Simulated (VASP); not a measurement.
# Al4C (P-3m1) in VASP: vibrations by perturbation theory with PBE

Aim: the vibrations by perturbation theory of Al4C with PBE.

All numbers are computed with VASP 6.6.1; they aren't measurements. Logs are shortened: lines on timing, memory, paths and dates and some standing lists are left out, and cuts for length are marked.

### 1 The cell of the first run

Symmetry: P-3m1, No. 164, trigonal system. Conventional cell: a = 3.063 Å, b = 3.063 Å, c = 8.893 Å, α = 90.00°, β = 90.00°, γ = 120.00°. Within 2.9 Å of Al (site symmetry 3m) lie 3 C at 2.06 Å and 6 Al at 2.74 to 2.90 Å. Within 3.8 Å of Al (site symmetry 3m) lie 12 Al at 2.83 to 3.06 Å and 3 C at 3.78 Å. Within 2.7 Å of C (site symmetry -3m) lie 6 Al at 2.06 Å.

### 2 Vibrations by perturbation theory, PBE

INCAR reads:

```
PREC = Accurate
ENCUT = 520
EDIFF = 1E-8
ISMEAR = -1
SIGMA = 0.15
LREAL = F
LASPH = T
NELM = 80
ALGO = Normal
ISIF = 2
LWAVE = F
LCHARG = F
GGA = PE
IBRION = 8
NSW = 1
```

KPOINTS reads:

```
Automatic mesh
0
Gamma
  15 15 4
```

POSCAR reads:

```
Al4C
1.0
    3.0626219233      0.0000000000      0.0000000000
   -1.5313109616      2.6523083877      0.0000000000
    0.0000000000      0.0000000000      8.8933080739
Al C
4 1
Direct
    0.3333333333      0.6666666667      0.8820703433
    0.3333333333      0.6666666667      0.3759851557
    0.6666666667      0.3333333333      0.1179296567
    0.6666666667      0.3333333333      0.6240148443
    0.0000000000      0.0000000000      0.0000000000
```

Potentials or basis: VASP PAW PBE potentials, release 64 (Al, C).

On the command line:

```console
cat potpaw_PBE.64/Al/POTCAR potpaw_PBE.64/C/POTCAR > POTCAR
mpirun -np 1 vasp_std > vasp.out
```

OUTCAR:

```text
PREC = Accurate
   ENCUT = 520
   EDIFF = 1E-8
   ISMEAR = -1
   LREAL = F
   LASPH = T
   NELM = 80
   ISIF = 2
   GGA = PE
   IBRION = 8
   NSW = 1

 ion  position               nearest neighbor table
   1  0.333  0.667  0.882-   5 2.06   5 2.06   5 2.06   3 2.74   3 2.74   3 2.74   4 2.90   4 2.90
                             4 2.90
   2  0.333  0.667  0.376-   4 2.83   4 2.83   4 2.83   3 2.90   3 2.90   3 2.90
   3  0.667  0.333  0.118-   5 2.06   5 2.06   5 2.06   1 2.74   1 2.74   1 2.74   2 2.90   2 2.90
                             2 2.90
   4  0.667  0.333  0.624-   2 2.83   2 2.83   2 2.83   1 2.90   1 2.90   1 2.90
   5  0.000  0.000  0.000-   1 2.06   3 2.06   1 2.06   3 2.06   3 2.06   1 2.06

  LATTYP: Found a hexagonal cell.
 ALAT       =     3.0626219233
 C/A-ratio  =     2.9038217242

  Lattice vectors:

 A1 = (   3.0626219233,   0.0000000000,   0.0000000000)
 A2 = (  -1.5313109616,   2.6523083877,   0.0000000000)
 A3 = (   0.0000000000,   0.0000000000,   8.8933080739)

Analysis of symmetry for initial positions (statically):
=====================================================================
 Subroutine PRICEL returns:
 Original cell was already a primitive cell.

 Routine SETGRP: Setting up the symmetry group for a
 hexagonal supercell.

 Subroutine GETGRP returns: Found 12 space group operations
 (whereof 12 operations were pure point group operations)
 out of a pool of 24 trial point group operations.

The static configuration has the point symmetry D_3d.

Analysis of symmetry for dynamics (positions and initial velocities):
=====================================================================
 Subroutine PRICEL returns:
 Original cell was already a primitive cell.

 Routine SETGRP: Setting up the symmetry group for a
 hexagonal supercell.

 Subroutine GETGRP returns: Found 12 space group operations
 (whereof 12 operations were pure point group operations)
 out of a pool of 24 trial point group operations.

The dynamic configuration has the point symmetry D_3d.

 Subroutine INISYM returns: Found 12 space group operations
 (whereof 12 operations are pure point group operations),
 and found     1 'primitive' translations

----------------------------------------------------------------------------------------

                                     Primitive cell

  volume of cell :      72.2405

  direct lattice vectors                    reciprocal lattice vectors
     3.062621923  0.000000000  0.000000000     0.326517613  0.188515032  0.000000000
    -1.531310962  2.652308388  0.000000000     0.000000000  0.377030064  0.000000000
     0.000000000  0.000000000  8.893308074     0.000000000  0.000000000  0.112444097

  length of vectors
     3.062621923  3.062621923  8.893308074     0.377030064  0.377030064  0.112444097

  position of ions in fractional coordinates (direct lattice)
[... 509 lines left out ...]
  -------------------------------------------------------------------------------------
  Total       -0.0009135     -0.0009135     -0.0541768     -0.0000000      0.0000000     -0.0000000
  in kB       -0.0202595     -0.0202595     -1.2015541     -0.0000000      0.0000000     -0.0000000
  external PRESSURE =      -0.4140244 kB  Pullay stress =       0.0000000 kB

 VOLUME and BASIS-vectors are now :
 -----------------------------------------------------------------------------
  energy-cutoff  :      520.00
  volume of cell :       72.24
      direct lattice vectors                 reciprocal lattice vectors
     3.062621923  0.000000000  0.000000000     0.326517613  0.188515032  0.000000000
    -1.531310962  2.652308388  0.000000000     0.000000000  0.377030064  0.000000000
     0.000000000  0.000000000  8.893308074     0.000000000  0.000000000  0.112444097

 POSITION                                       TOTAL-FORCE (eV/Angst)
 -----------------------------------------------------------------------------------
     -0.00000      1.76821      7.84452         0.000000     -0.000000      0.011673
     -0.00000      1.76821      3.34375         0.000000     -0.000000     -0.001218
      1.53131      0.88410      1.04878        -0.000000      0.000000     -0.011673
      1.53131      0.88410      5.54956        -0.000000      0.000000      0.001218
      0.00000      0.00000      0.00000        -0.000000      0.000000     -0.000000
 -----------------------------------------------------------------------------------
    total drift:                               -0.000000     -0.000000      0.000000

  FREE ENERGIE OF THE ION-ELECTRON SYSTEM (eV)
  ---------------------------------------------------
  free  energy   TOTEN  =       -24.0163090987 eV

  energy  without entropy=      -23.9162703052  energy(sigma->0) =      -23.96628970

[... ionic steps 2 to 15 ...]

--------------------------------------- Ionic step       16  -------------------------------------------

------------------------ aborting loop because EDIFF is reached ----------------------------------------

[... ionic steps 17 to 17 ...]

--------------------------------------- Ionic step       18  -------------------------------------------

 Free energy of the ion-electron system (eV)
  ---------------------------------------------------
  ---------------------------------------------------
  free energy    TOTEN  =        -0.13799573 eV

  energy without entropy =       -0.13799574

------------------------ aborting loop because EDIFF is reached ----------------------------------------

 INTERNAL STRAIN TENSOR  FOR ION    5  DIRECTION 3   (eV/Angst):
 -----------------------------------------------------------------------------
    -0.00685 -0.00000  0.00000
    -0.00000 -0.00685  0.00000
    -0.00000  0.00000  0.01564

 INTERNAL STRAIN TENSOR FOR ION    5 for displacements in x,y,z  (eV/Angst):
          X           Y           Z          XY          YZ          ZX
  --------------------------------------------------------------------------------
  x     0.00000     0.00000     0.00000     0.00000     0.00000     0.00000
  y     0.00000     0.00000     0.00000     0.00000     0.00000     0.00000
  z     0.00000     0.00000     0.00000     0.00000     0.00000     0.00000

 SECOND DERIVATIVES (NOT SYMMETRIZED)
 ------------------------------------
               1X          1Y          1Z          2X          2Y          2Z          3X          3Y          3Z          4X          4Y          4Z          5X          5Y          5Z
  1X    -7.459741   -0.000000    0.000000   -0.085184   -0.000000   -0.000000    0.794574    0.000000    0.000000    0.326676    0.000000    0.000000    6.423675    0.000000    0.000000
  1Y    -0.000000   -7.459741   -0.000000   -0.000000   -0.085184    0.000000    0.000000    0.794574    0.000000    0.000000    0.326676    0.000000    0.000000    6.423675    0.000000
  1Z     0.000000   -0.000000  -14.474888   -0.000000    0.000000   -0.183403    0.000000    0.000000    8.250813   -0.000000    0.000000    2.286690    0.000000    0.000000    4.120788
  2X    -0.084712   -0.000000    0.000000   -0.981546   -0.000000    0.000000    0.326587    0.000000   -0.000000    0.616459    0.000000   -0.000000    0.123212    0.000000    0.000000
  2Y    -0.000000   -0.084712    0.000000   -0.000000   -0.981546    0.000000    0.000000    0.326587    0.000000    0.000000    0.616459    0.000000    0.000000    0.123212    0.000000
  2Z     0.000000   -0.000000   -0.178666    0.000000    0.000000   -6.353350    0.000000    0.000000    2.287082    0.000000    0.000000    3.119534   -0.000000    0.000000    1.125400
  3X     0.794574    0.000000    0.000000    0.326676    0.000000    0.000000   -7.459741   -0.000000    0.000000   -0.085184   -0.000000   -0.000000    6.423675    0.000000    0.000000
  3Y     0.000000    0.794574    0.000000    0.000000    0.326676    0.000000   -0.000000   -7.459741   -0.000000   -0.000000   -0.085184    0.000000    0.000000    6.423675    0.000000
  3Z     0.000000    0.000000    8.250813   -0.000000    0.000000    2.286690    0.000000   -0.000000  -14.474888   -0.000000    0.000000   -0.183403    0.000000    0.000000    4.120788
  4X     0.326587    0.000000   -0.000000    0.616459    0.000000   -0.000000   -0.084712   -0.000000    0.000000   -0.981546   -0.000000    0.000000    0.123212    0.000000    0.000000
  4Y     0.000000    0.326587    0.000000    0.000000    0.616459    0.000000   -0.000000   -0.084712    0.000000   -0.000000   -0.981546    0.000000    0.000000    0.123212    0.000000
  4Z     0.000000    0.000000    2.287082    0.000000    0.000000    3.119534    0.000000   -0.000000   -0.178666    0.000000    0.000000   -6.353350   -0.000000    0.000000    1.125400
  5X     6.421521    0.000000    0.000000    0.121400    0.000000    0.000000    6.421521    0.000000    0.000000    0.121400    0.000000    0.000000  -13.085844   -0.000000    0.000000
  5Y     0.000000    6.421521    0.000000    0.000000    0.121400    0.000000    0.000000    6.421521    0.000000    0.000000    0.121400    0.000000   -0.000000  -13.085844    0.000000
  5Z     0.000000    0.000000    4.119225   -0.000000   -0.000000    1.124666    0.000000    0.000000    4.119225   -0.000000   -0.000000    1.124666    0.000000   -0.000000  -10.487783

 Eigenvectors and eigenvalues of the dynamical matrix
 ----------------------------------------------------

   1 f  =   17.999024 THz   113.091203 2PiTHz  600.382816 cm-1    74.437949 meV
             X         Y         Z           dx          dy          dz
     -0.000000  1.768206  7.844523    -0.283638   -0.096524    0.000000
     -0.000000  1.768206  3.343752    -0.002504   -0.000852    0.000000
      1.531311  0.884103  1.048785    -0.283638   -0.096524   -0.000000
      1.531311  0.884103  5.549556    -0.002504   -0.000852    0.000000
      0.000000  0.000000  0.000000     0.857495    0.291812   -0.000000
[... 105 lines left out ...]
  15 f/i=    0.003888 THz     0.024428 2PiTHz    0.129687 cm-1     0.016079 meV
             X         Y         Z           dx          dy          dz
     -0.000000  1.768206  7.844523    -0.401591    0.253516    0.000000
     -0.000000  1.768206  3.343752    -0.400415    0.252774    0.000000
      1.531311  0.884103  1.048785    -0.401591    0.253516    0.000000
      1.531311  0.884103  5.549556    -0.400415    0.252774    0.000000
      0.000000  0.000000  0.000000    -0.268011    0.169190    0.000000

--------------------------------------------------------------------------------------------------------

 ELASTIC MODULI CONTR FROM IONIC RELAXATION (kBar)
 Direction    XX          YY          ZZ          XY          YZ          ZX
 --------------------------------------------------------------------------------
 XX         -19.4221     -6.9043    -65.6522     -0.0000    -10.4196     -0.0000
 YY          -6.9043    -19.4221    -65.6522     -0.0000     10.4196      0.0000
 ZZ         -65.6522    -65.6522   -408.1861     -0.0000      0.0000      0.0000
 XY          -0.0000     -0.0000     -0.0000     -6.2589      0.0000    -12.1987
 YZ         -10.4196     10.4196      0.0000      0.0000   -347.5596     -0.0000
 ZX          -0.0000      0.0000      0.0000    -12.1987     -0.0000   -372.6219
 --------------------------------------------------------------------------------
```

Run time: 11 min. Hardware: 1 thread of AMD EPYC 9R45 (Zen 5), shared host; peak memory 0.82 GiB.

What came out:

```
Highest phonon frequency at Γ : 600 cm⁻¹
```

Phonon frequencies in cm⁻¹ (negative: imaginary):
| q point | frequencies |
| --- | --- |
| (0.000, 0.000, 0.000) | 0 0 0 82 82 126 126 241 289 289 302 483 524 600 600 |

Checking the settings:

There is a warning in the output of the VASP run above:

```
Your highest band is occupied at some k-points! Unless you are
performing a calculation for an insulator or semiconductor, without
unoccupied bands, you have included TOO FEW BANDS!! Please increase
the parameter NBANDS in file INCAR to ensure that the highest band
is unoccupied at all k-points. It is always recommended to include
a few unoccupied bands to accelerate the convergence of
molecular-dynamics runs (even for insulators or semiconductors),
since the presence of unoccupied bands improves wavefunction
prediction and helps to suppress 'band-crossings'.
```

With 12 bands the highest one wasn't always empty. A run without an empty band can't tell whether further states should be occupied, and if they should, its results are off.

So the calculation was run again with this line in the INCAR, and nothing else changed:

```
NBANDS = 18
```

The warning no longer appears.

|  | first run | second run |
| --- | --- | --- |
| lowest mode of the calculated cell (cm⁻¹) | 0 | 0 |
| highest mode of the calculated cell (cm⁻¹) | 600 | 600 |

Here the values hardly move, which could only be known by checking.

Both runs used VASP 6.6.1, the later one in a build with local bug fixes. The second took 26 min on one core of an Intel Xeon Platinum 8259CL, on a shared host.
